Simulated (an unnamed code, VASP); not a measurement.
**Cross-check of MoSeS between VASP and the unnamed code**

One calculation is typed for both programs; each brings its own data sets. How far apart do they land? The cell is taken from a series of runs on this material, whose earlier steps may have relaxed, scaled, displaced or heated it; both programs get it as it stands.

Main program and level: unnamed code; plane waves, with VASP 6.6.1 beside it; PBEsol.

## 1. The structure

The cell holds 3 atoms: 1 Mo, 1 S and 1 Se. Its edges and angles: a = 3.203 Å, b = 3.275 Å, c = 30.400 Å, α = 90.0°, β = 90.0°, γ = 119.3°. Vacuum lies along c.

## 2. The unnamed code: zone-centre phonons, PBEsol, pair 1

The unnamed code runs on its PAW soft_1 files.

Second derivatives magnify differences that forces hide, and they need a tight electronic threshold.

The input, input.yaml:

```yaml
crystal:
  lattice:
    - [3.2031081881, 0.0, 0.0]
    - [-1.601554094, 2.8571922538, 0.0]
    - [0.0, 0.0, 30.4]
  atoms:
    - { symbol: Mo, position: [0.3344898369, 0.6689796738, 0.32973518] }
    - { symbol: S, position: [0.6660242534, 0.3320485068, 0.3793389441] }
    - { symbol: Se, position: [0.6661525764, 0.3323051528, 0.2744785076] }
  periodic: [true, true, false]
kpoints:
  mp_grid: { grid: [12, 12, 1] }
hamiltonian:
  xc: pbesol
  pseudopotentials: { kind: paw, paw: { folder: soft_1 }, xc_functional: pbe }
scf:
  occupations: { method: fixed }
output:
  eigenvalues: true
phonons:
  method: dfpt
```

Command:

```console
dft run input.yaml --threads 4 --pin off --max-ram 16384MiB --backend cpu --events-out ev --progress --plain --runs-dir out
```

Numbers of over 12 decimals in the logs are rounded to 6 here.

Output:

```text
zone centre: on kpoints.mp_grid the ground state, and the responses unless they are solved on pairs of k-points, stand on 43 of the mesh's 144 k-points, reduced under 2 symmetry operations, with k and −k counted as one. Each operation leaves every solved displacement unchanged or reverses it
Engine: dft, aarch64-unknown-linux-gnu
Pseudopotentials: kind: paw
Pseudopotential: Mo, paw, valence charge 14, recommended cutoff 420 eV (normal), soft_1/Mo.paw
Pseudopotential: S, paw, valence charge 6, recommended cutoff 420 eV (normal), soft_1/S.paw
Pseudopotential: Se, paw, valence charge 16, recommended cutoff 420 eV (normal), soft_1/Se.paw
Functional definition: PBEsol
  exchange = pbesol_x
  correlation = pbesol_c
Crystal: 3 atoms, lattice volume = 278.218 Å³
Basis set: ecut = 420 eV, 5541 PW (Γ), exchange–correlation on 48×48×432 points (8 copies of the dense FFT grid, shifted against one another)
Bands: 22, of which v1, the nominal top of the filled ones, is band 18 counted from 1 (17 counted from 0)
Symmetry: 2 space group operations
k-points: 43 of 144 (time reversal used)
Non-local potential: Mo, projectors of the file, l = 0: 3, l = 1: 2, l = 2: 2, l = 3: 1
Non-local potential: S, projectors of the file, l = 0: 2, l = 1: 2, l = 2: 1
Non-local potential: Se, projectors of the file, l = 0: 2, l = 1: 2, l = 2: 3, l = 3: 1
PAW form: soft (Blöchl's): semilocal exchange-correlation on the pseudo side does not see the compensation charge
PAW frozen core: Mo, regenerated for the run's functional, and the local potential with it (the file was generated under x = pbe(κ = 0.804, μ = 0.219515), c = pbe(β = 0.066725))
PAW frozen core: S, regenerated for the run's functional, and the local potential with it (the file was generated under x = pbe(κ = 0.804, μ = 0.219515), c = pbe(β = 0.066725))
PAW frozen core: Se, regenerated for the run's functional, and the local potential with it (the file was generated under x = pbe(κ = 0.804, μ = 0.219515), c = pbe(β = 0.066725))
PAW one-centre angular grid: Mo, 590 points (default); XC on 64 Gauss nodes
PAW one-centre angular grid: S, 110 points (default); XC on 64 Gauss nodes
PAW one-centre angular grid: Se, 590 points (default); XC on 64 Gauss nodes
Initial density: superposition of atomic densities (neutral atoms: chi_scale 0, normalization atom)
Initial wavefunctions: pseudopotential atomic-orbital guess
Functional: x = pbesol(κ = 0.804, μ = 0.123457), c = pbesol(β = 0.046)
SCF iter   1: F=—  HF=-11210.359451 eV  |F-HF|=—  |Δ(HF+E_count)|=         —  Δρ=3.60e-2  dr2=5.49e0  ethr=3.10e-3  ⟨swp⟩=7.7  Hψ=5590  notcnv=0  defer=73
preconditioner: auto → Resta (q_TF=auto, 1.940 Å⁻¹)  ε∞=2.2  [insulator: Δε(μ)=1.663 eV  Ē_g=8.655 eV  n_scr=18 (ndim 8)  ℏωp=9.4 eV  f_vac=0.764  ε∞_Penn≈2.2  vacuum switching on, ρ_ref=5.4e-3 e/Å³]
SCF iter   2: F=—  HF=-11209.883896 eV  |F-HF|=—  |Δ(HF+E_count)|=   4.76e-1  Δρ=2.70e-2  dr2=6.27e0  ethr=3.10e-3  ⟨swp⟩=4.9  Hψ=3016  notcnv=0  defer=77
SCF iter   3: F=—  HF=-11209.122830 eV  |F-HF|=—  |Δ(HF+E_count)|=   7.61e-1  Δρ=1.04e-2  dr2=3.02e-1  ethr=3.10e-3  ⟨swp⟩=5.2  Hψ=2690  notcnv=0  defer=77
SCF iter   4: F=—  HF=-11209.057225 eV  |F-HF|=—  |Δ(HF+E_count)|=   6.56e-2  Δρ=2.68e-3  dr2=3.51e-2  ethr=8.39e-4  ⟨swp⟩=3.4  Hψ=1913  notcnv=0  defer=82
SCF iter   5: F=—  HF=-11209.064598 eV  |F-HF|=—  |Δ(HF+E_count)|=   7.37e-3  Δρ=1.95e-3  dr2=1.18e-1  ethr=9.74e-5  ⟨swp⟩=5.1  Hψ=2163  notcnv=0  defer=86  recentre
SCF iter   6: F=—  HF=-11209.054482 eV  |F-HF|=—  |Δ(HF+E_count)|=   1.01e-2  Δρ=4.06e-4  dr2=5.98e-4  ethr=9.74e-5  ⟨swp⟩=4.0  Hψ=1500  notcnv=0  defer=86
SCF iter   7: F=—  HF=-11209.054669 eV  |F-HF|=—  |Δ(HF+E_count)|=   1.87e-4  Δρ=2.01e-4  dr2=1.62e-4  ethr=1.66e-6  ⟨swp⟩=3.6  Hψ=2374  notcnv=0  defer=86
SCF iter   8: F=—  HF=-11209.054645 eV  |F-HF|=—  |Δ(HF+E_count)|=   2.35e-5  Δρ=6.83e-5  dr2=1.07e-5  ethr=4.51e-7  ⟨swp⟩=2.7  Hψ=1932  notcnv=0  defer=85
SCF iter   9: F=—  HF=-11209.054655 eV  |F-HF|=—  |Δ(HF+E_count)|=   9.71e-6  Δρ=1.77e-5  dr2=1.37e-6  ethr=2.98e-8  ⟨swp⟩=3.3  Hψ=1907  notcnv=0  defer=84
SCF iter  10: F=—  HF=-11209.054648 eV  |F-HF|=—  |Δ(HF+E_count)|=   7.48e-6  Δρ=2.91e-6  dr2=2.16e-8  ethr=3.82e-9  ⟨swp⟩=3.2  Hψ=1806  notcnv=0  defer=81
SCF iter  11: F=—  HF=-11209.054648 eV  |F-HF|=—  |Δ(HF+E_count)|=   5.27e-8  Δρ=1.12e-6  dr2=9.45e-9  ethr=6.01e-11  ⟨swp⟩=3.4  Hψ=2134  notcnv=0  defer=81
SCF iter  12: F=—  HF=-11209.054648 eV  |F-HF|=—  |Δ(HF+E_count)|=   3.99e-9  Δρ=4.01e-7  dr2=1.36e-9  ethr=2.62e-11  ⟨swp⟩=3.8  Hψ=2073  notcnv=0  defer=81
SCF iter  13: F=-11209.054648 eV  HF=-11209.054648 eV  |F-HF|=5.06e-10  |Δ(HF+E_count)|=   1.15e-9  Δρ=7.16e-8  dr2=7.69e-11  ethr=1.00e-12  ⟨swp⟩=19.2  Hψ=10359  notcnv=0
SCF 1 converged in 13 iterations: F = -11209.054648 eV  dr2 = 7.69e-11
  greatest PAW one-centre occupation: 1.000 electrons in one spin orbital (limit 2), on the Se atom at site 2 (counted from 0), in its partial waves of l = 2
DFPT response loops at Γ: preconditioner auto → none (the input reference at scf.mixing.eps_inf says where Resta's filter doesn't serve); β = 0.50; Broyden in place of MSR1
SCF converged after 13 iterations
Free energy (F): -11209.054648 eV
Harris-Foulkes:  -11209.054648 eV  (|F-HF|=5.06e-10)
Internal energy: -11209.054648 eV  (E = F + TS)
E sigma→0 (E₀):  -11209.054648 eV
Fermi energy:    -5.645672 eV
--- Per-component energies (eV) ---
  E_band       = -1099.707850
  E_kinetic    = 638.591351
  E_local      = -82254.203165  (includes V_loc(G=0)·N_el)
  E_nonlocal   = -167.943583
  E_hartree    = 40717.756966
  E_xc         = -347.879078
  E_vxc        = -392.211862  (∫ρ·V_xc dr)
  E_paw        = -5832.712750  (= ΣΔE_a)
  E_vpaw       = -359.453845  (= ΣTr[D̂ρ^β])
  E_aug_tail   = -0.000330  (compensation charges beyond the density's cutoff)
  E_ewald      = 36036.056239
  E_core_change = 1.279701  (= ΣΔE_core)
  E_smearing   = -0.000000  (= −TS)
  E_closure    = -0.000000  (closes the sum)
  Σ components = -11209.054648   (vs F -11209.054648, Δ=0.00e0)
--- Band table (eV; the first three rows and the last of 43) ---
  k-point 0: bands = [... 14 lower, -7.5468, -7.0949, -6.8890, -5.6457, -2.9657, -2.8003, -2.6600, -2.3841]
  k-point 1: bands = [... 14 lower, -7.8819, -7.0113, -6.9012, -5.7012, -3.1351, -3.0131, -2.6762, -2.4835]
  k-point 2: bands = [... 14 lower, -7.9135, -7.2224, -6.8624, -5.9530, -3.6152, -3.1453, -2.8650, -2.2479]
  k-point 42: bands = [... 14 lower, -8.9143, -8.5184, -7.2458, -6.2623, -3.6914, -3.0015, -2.7371, -1.3087]
--- Phonons (Γ-DFPT): 9 representative perturbations + reference, on 43 of 144 k-points (Σ response iterations 48) ---
  k mesh reduced under 2 symmetry operations, with k and −k counted as one. Each operation leaves every solved displacement unchanged or reverses it
  ASR residual: 1.099e-4 → 0.000e0 eV/Å²; symmetrization residual: 1.510e-5 eV/Å²
  ASR residual per site (eV/Å²): 1.10e-4 3.86e-5 9.75e-5
  Γ frequencies (cm⁻¹): 0.00 0.00 0.00 203.15 206.18 289.78 344.75 351.48 435.76
  non-analytic LO–TO correction: not included (Born effective charges unavailable; polar crystals: no LO–TO splitting at Γ)
```

The job ended after 1.7 min (4 threads of Arm Neoverse V1, shared host; peak memory 1.3 GiB).

(Part 1 of 3 ends here.)

[Lines on the potential files, build, host, timing and source positions are cut from VASP's logs without a mark.]

[Logs are printed without paths, hosts, clocks, repeated set-up lines and the standing remarks that a program may print on its own settings, such as how far it seeks lower states.]

[Hosts, paths, dates, database ids (printed as entryN), source tags and the programs' standing remarks are cut or masked in the printed files.]

[VASP runs that did not converge can be left out without a line of their own.]
